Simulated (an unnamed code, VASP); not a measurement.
# GaP: VASP beside the unnamed code, part 2 of 2

Aim: how closely do two programs agree when they are given the same cell, functional and k mesh? The cell is taken from a series of runs on this material, whose earlier steps may have relaxed, scaled, displaced or heated it; both programs get it as it stands.

VASP 6.6.1 and the unnamed code.

So far: Set-up; VASP: dielectric response, PBEsol.

## (3) the unnamed code: dielectric response, PBEsol

Level of this step: the unnamed code beside VASP: Kohn-Sham DFT, plane waves, PBEsol (unnamed code).

The unnamed code runs on its PAW soft_1 files.

The same cell, functional and mesh now go to the unnamed code, which takes its cutoff from its data sets.

Contents of input.yaml:

```yaml
crystal:
  lattice:
    - [0.0, 2.7194872201, 2.7194872201]
    - [2.7194872201, 0.0, 2.7194872201]
    - [2.7194872201, 2.7194872201, 0.0]
  atoms:
    - { symbol: Ga, position: [0.0, 0.0, 0.0] }
    - { symbol: P, position: [0.75, 0.75, 0.75] }
kpoints:
  mp_grid: { grid: [7, 7, 7] }
scf:
  occupations: { method: fixed }
hamiltonian:
  xc: pbesol
  pseudopotentials: { kind: paw, paw: { folder: soft_1 }, xc_functional: pbe }
dielectric: {}
```

On the command line:

```bash
$ dft run input.yaml --threads 4 --pin off --max-ram 8192MiB --backend cpu --events-out ev --progress --plain --runs-dir out
```

Numbers of over 12 decimals in the logs are rounded to 6 here.

Log:

```text
Engine: dft, aarch64-unknown-linux-gnu
Pseudopotentials: kind: paw
Pseudopotential: Ga, paw, valence charge 13, recommended cutoff 420 eV (normal), soft_1/Ga.paw
Pseudopotential: P, paw, valence charge 5, recommended cutoff 420 eV (normal), soft_1/P.paw
Functional definition: PBEsol
  exchange = pbesol_x
  correlation = pbesol_c
Crystal: 2 atoms, lattice volume = 40.225 Å³
Basis set: ecut = 420 eV, 749 PW (Γ), exchange–correlation on 54×54×54 points (8 copies of the dense FFT grid, shifted against one another)
Bands: 13, of which v1, the nominal top of the filled ones, is band 9 counted from 1 (8 counted from 0)
Symmetry: 24 space group operations
k-points: 64 of 343 (irreducible under 4 space group operations, time reversal used)
Non-local potential: Ga, projectors of the file, l = 0: 2, l = 1: 2, l = 2: 3, l = 3: 1
Non-local potential: P, projectors of the file, l = 0: 2, l = 1: 2, l = 2: 1
PAW form: soft (Blöchl's): semilocal exchange-correlation on the pseudo side does not see the compensation charge
PAW frozen core: Ga, regenerated for the run's functional, and the local potential with it (the file was generated under x = pbe(κ = 0.804, μ = 0.219515), c = pbe(β = 0.066725))
PAW frozen core: P, regenerated for the run's functional, and the local potential with it (the file was generated under x = pbe(κ = 0.804, μ = 0.219515), c = pbe(β = 0.066725))
PAW one-centre angular grid: Ga, 590 points (default); XC on 64 Gauss nodes
PAW one-centre angular grid: P, 110 points (default); XC on 64 Gauss nodes
Initial density: superposition of atomic densities (chi_scale 0.1, normalization cell, long waves kept (reshape's long-wave potential 0.00 eV rms))
Initial wavefunctions: pseudopotential atomic-orbital guess
Functional: x = pbesol(κ = 0.804, μ = 0.123457), c = pbesol(β = 0.046)
SCF iter   1: F=—  HF=-4484.211758 eV  |F-HF|=—  |Δ(HF+E_count)|=         —  Δρ=4.50e-2  dr2=6.27e-1  ethr=3.10e-3  ⟨swp⟩=5.0  Hψ=4502  notcnv=0  defer=120
preconditioner: auto → none  [insulator: Δε(μ)=1.833 eV  Ē_g=15.308 eV  n_scr=14 (ndim 8)  ℏωp=24.8 eV  f_vac=0.000  ε∞_Penn≈3.6]
SCF iter   2: F=—  HF=-4484.067648 eV  |F-HF|=—  |Δ(HF+E_count)|=   1.44e-1  Δρ=2.12e-2  dr2=9.54e-2  ethr=3.10e-3  ⟨swp⟩=2.0  Hψ=1523  notcnv=0  defer=110
SCF iter   3: F=—  HF=-4484.059391 eV  |F-HF|=—  |Δ(HF+E_count)|=   8.26e-3  Δρ=5.13e-3  dr2=1.13e-2  ethr=5.30e-4  ⟨swp⟩=3.0  Hψ=1541  notcnv=0  defer=120
SCF iter   4: F=—  HF=-4484.055075 eV  |F-HF|=—  |Δ(HF+E_count)|=   4.32e-3  Δρ=2.09e-3  dr2=6.58e-4  ethr=6.26e-5  ⟨swp⟩=2.9  Hψ=1641  notcnv=0  defer=120
SCF iter   5: F=—  HF=-4484.054769 eV  |F-HF|=—  |Δ(HF+E_count)|=   3.07e-4  Δρ=4.66e-4  dr2=3.25e-5  ethr=3.66e-6  ⟨swp⟩=2.0  Hψ=1544  notcnv=0  defer=120
SCF iter   6: F=—  HF=-4484.054775 eV  |F-HF|=—  |Δ(HF+E_count)|=   6.07e-6  Δρ=2.86e-5  dr2=1.52e-7  ethr=1.81e-7  ⟨swp⟩=3.0  Hψ=1447  notcnv=0  defer=75
SCF iter   7: F=—  HF=-4484.054774 eV  |F-HF|=—  |Δ(HF+E_count)|=   3.20e-7  Δρ=3.97e-6  dr2=3.85e-9  ethr=8.44e-10  ⟨swp⟩=2.0  Hψ=1407  notcnv=0  defer=55
SCF iter   8: F=-4484.054774 eV  HF=-4484.054774 eV  |F-HF|=2.18e-11  |Δ(HF+E_count)|=   3.20e-9  Δρ=2.01e-7  dr2=1.16e-11  ethr=1.00e-12  ⟨swp⟩=4.0  Hψ=4703  notcnv=0
SCF 1 converged in 8 iterations: F = -4484.054774 eV  dr2 = 1.16e-11
  greatest PAW one-centre occupation: 0.994 electrons in one spin orbital (limit 2), on the Ga atom at site 0 (counted from 0), in its partial waves of l = 2
NSCF: frozen V_eff on 6 k-points
DFPT response loops at Γ: preconditioner auto → none (the input reference at scf.mixing.eps_inf says where Resta's filter doesn't serve); β = 0.50; Broyden in place of MSR1
── the response to a field inside a basis, on 10×10×10 k-points: an SCF that follows is theirs, and a resumed run solves both again ──
Bands: 10, of which v1, the nominal top of the filled ones, is band 9 counted from 1 (8 counted from 0)
k-points: 110
Initial density: handed on by an earlier stage of this run
Initial wavefunctions: pseudopotential atomic-orbital guess (no wavefunctions were taken with the density)
Eigensolver: Dense (110 Hₖ)
SCF iter   1: F=—  HF=-4484.060610 eV  |F-HF|=—  |Δ(HF+E_count)|=         —  Δρ=2.10e-4  dr2=2.72e-5  ethr=1.00e-1
preconditioner: auto → none  [insulator: Δε(μ)=1.573 eV  Ē_g=13.133 eV  n_scr=14 (ndim 8)  ℏωp=24.8 eV  f_vac=0.005  ε∞_Penn≈4.6]
SCF iter   2: F=—  HF=-4484.060601 eV  |F-HF|=—  |Δ(HF+E_count)|=   8.91e-6  Δρ=1.03e-4  dr2=2.50e-6  ethr=1.51e-7
SCF iter   3: F=—  HF=-4484.060601 eV  |F-HF|=—  |Δ(HF+E_count)|=   8.99e-8  Δρ=3.46e-5  dr2=3.25e-7  ethr=1.39e-8
SCF iter   4: F=-4484.060601 eV  HF=-4484.060601 eV  |F-HF|=1.93e-8  |Δ(HF+E_count)|=   3.95e-8  Δρ=5.15e-6  dr2=9.50e-9  ethr=1.81e-9
SCF 1 converged in 4 iterations: F = -4484.060601 eV  dr2 = 9.50e-9
DFPT response loops at Γ: mixed as the last ones told, above
SCF converged after 8 iterations
Free energy (F): -4484.054774 eV
Harris-Foulkes:  -4484.054774 eV  (|F-HF|=2.18e-11)
Internal energy: -4484.054774 eV  (E = F + TS)
E sigma→0 (E₀):  -4484.054774 eV
Fermi energy:    7.064065 eV
--- Per-component energies (eV) ---
  E_band       = -59.352231
  E_kinetic    = 180.856985
  E_local      = -1672.574773  (includes V_loc(G=0)·N_el)
  E_nonlocal   = -59.164759
  E_hartree    = 1012.259549
  E_xc         = -135.178593
  E_vxc        = -117.377324  (∫ρ·V_xc dr)
  E_paw        = -2495.735503  (= ΣΔE_a)
  E_vpaw       = -415.611184  (= ΣTr[D̂ρ^β])
  E_aug_tail   = -0.000226  (compensation charges beyond the density's cutoff)
  E_ewald      = -1315.426528
  E_core_change = 0.909075  (= ΣΔE_core)
  E_smearing   = -0.000000  (= −TS)
  E_closure    = 0.000000  (closes the sum)
  Σ components = -4484.054774   (vs F -4484.054774, Δ=0.00e0)
--- Band table (eV; the first three rows and the last of 64) ---
  k-point 0: bands = [... 5 lower, -5.5038, 7.0641, 7.0641, 7.0641, 8.8594, 10.8797, 10.8797, 10.8797]
  k-point 1: bands = [... 5 lower, -5.2368, 5.0825, 6.7681, 6.7681, 9.4706, 11.3217, 11.3217, 11.6913]
  k-point 2: bands = [... 5 lower, -4.4954, 2.5321, 6.2721, 6.2721, 9.0357, 11.7968, 11.7968, 13.9099]
  k-point 63: bands = [... 5 lower, -3.1679, 1.1002, 3.1877, 5.5016, 9.8827, 13.0245, 13.4515, 13.8605]
--- Dielectric response (ions clamped): 3 representative field directions + reference, inside a basis on a mesh of 1000 k-points (Σ response iterations 15) ---
  ε∞ (high-frequency dielectric tensor):
       10.626405     0.000000     0.000000
        0.000000    10.626405     0.000000
        0.000000     0.000000    10.626405
  Born effective charges Z* (e; rows j = field, columns β = displacement):
    site 0:
         2.11027    0.00000   -0.00000
         0.00000    2.11027    0.00000
         0.00000    0.00000    2.11027
    site 1:
        -2.11027   -0.00000    0.00000
        -0.00000   -2.11027   -0.00000
        -0.00000   -0.00000   -2.11027
  Z* charge neutrality: 2.748e-4 e pre-enforcement
  solved inside a basis spanned on kpoints, on 10×10×10 k-points transformed towards the longest dipole: ε∞ is read to err by 2.9e-2, Z* by 1.4e-2 e (field_mesh: kpoints solves on kpoints); Z* is corrected for what the basis lacks
```

It took 11 s on 4 threads of Arm Neoverse V1, shared host; peak memory 0.49 GiB.

## (4) Side by side

Known differences besides the potentials themselves: fixed occupations in the unnamed code, narrow Gaussian smearing in VASP; VASP's response is taken on the typed mesh, the unnamed code refines its own for the field response alone; the cutoff is 420 eV in the unnamed code and 400 eV in VASP; the unnamed code makes its cores anew for this functional, VASP keeps those of its PBE data sets. Total energies have different zeros and are not compared.

Both answers:

```csv
quantity,unnamed code,VASP,difference
ε∞ xx,10.63,12.18,-12.76 %
ε∞ yy,10.63,12.18,-12.76 %
ε∞ zz,10.63,12.18,-12.76 %
```

## (5) Results

| Quantity | Value |
| --- | --- |
| difference in ε∞ xx (dielectric response, PBEsol) | -13 % |

**Reading.** The difference in ε∞ xx is -13 % (dielectric response, PBEsol), beyond the 5 % picked in this series as the mark of a large difference. What causes the difference of the dielectric response, PBEsol pair stays open here. How closely two codes agree says nothing of how well the functional describes the real material.

## Going back: too coarse a k mesh for the dielectric tensor

The run discussed here is shown in an earlier part, not in this one.

The dielectric tensor of VASP's dielectric run of GaP at PBEsol comes from a 7×7×7 mesh. It converges far more slowly with the k mesh than the energy does, because the transitions with the least energy weigh most and often lie in a small part of the zone. VASP doesn't warn of that, so only denser meshes can show it.

The rerun has a denser mesh. Changes to INCAR:

```diff
+KPAR = 4
```

KPOINTS:

```
Automatic mesh
0
Gamma
21 21 21
0 0 0
```

KPAR shares the k points among the ranks. The runs of the test:

| run | k mesh | ε∞ xx |
| --- | --- | --- |
| first run | 7×7×7 | 12.180 |
| the same again | 7×7×7 | 12.180 |
| test | 11×11×11 | 10.798 |
| test | 14×14×14 | 10.649 |
| rerun | 21×21×21 | 10.607 |

The last step of the series changes these results by at most 0.042 in ε∞, which is about how well the rerun is converged in this setting. The first run was on 1 MPI rank of Intel Xeon Platinum 8488C (Sapphire Rapids), shared host. The new runs used another build of VASP 6.6.1, on 4 MPI ranks of AMD EPYC (Zen 5) in a virtual machine, shared host.

ε∞ xx goes from 12.180 to 10.607 (-12.9 %). The new values replace the first ones. The other numbers above are still those of the first settings.

Beside the unnamed code, whose run is unchanged and keeps its own mesh (differences are the unnamed code less VASP):

| quantity | unnamed code | VASP, first | VASP, rerun | difference, first | difference, rerun |
| --- | --- | --- | --- | --- | --- |
| ε∞ xx | 10.626 | 12.180 | 10.607 | -1.554 | +0.019 |

The rerun lies closer to the unnamed code, so VASP's set-up was at least part of the first difference there.

[Lines on the potential files, build, host, timing and source positions are cut from VASP's logs without a mark.]

[Logs are printed without paths, hosts, clocks, repeated set-up lines and the standing remarks that a program may print on its own settings, such as how far it seeks lower states.]

[Hosts, paths, dates, database ids (printed as entryN), source tags and the programs' standing remarks are cut or masked in the printed files.]

[VASP runs that did not converge can be left out without a line of their own.]
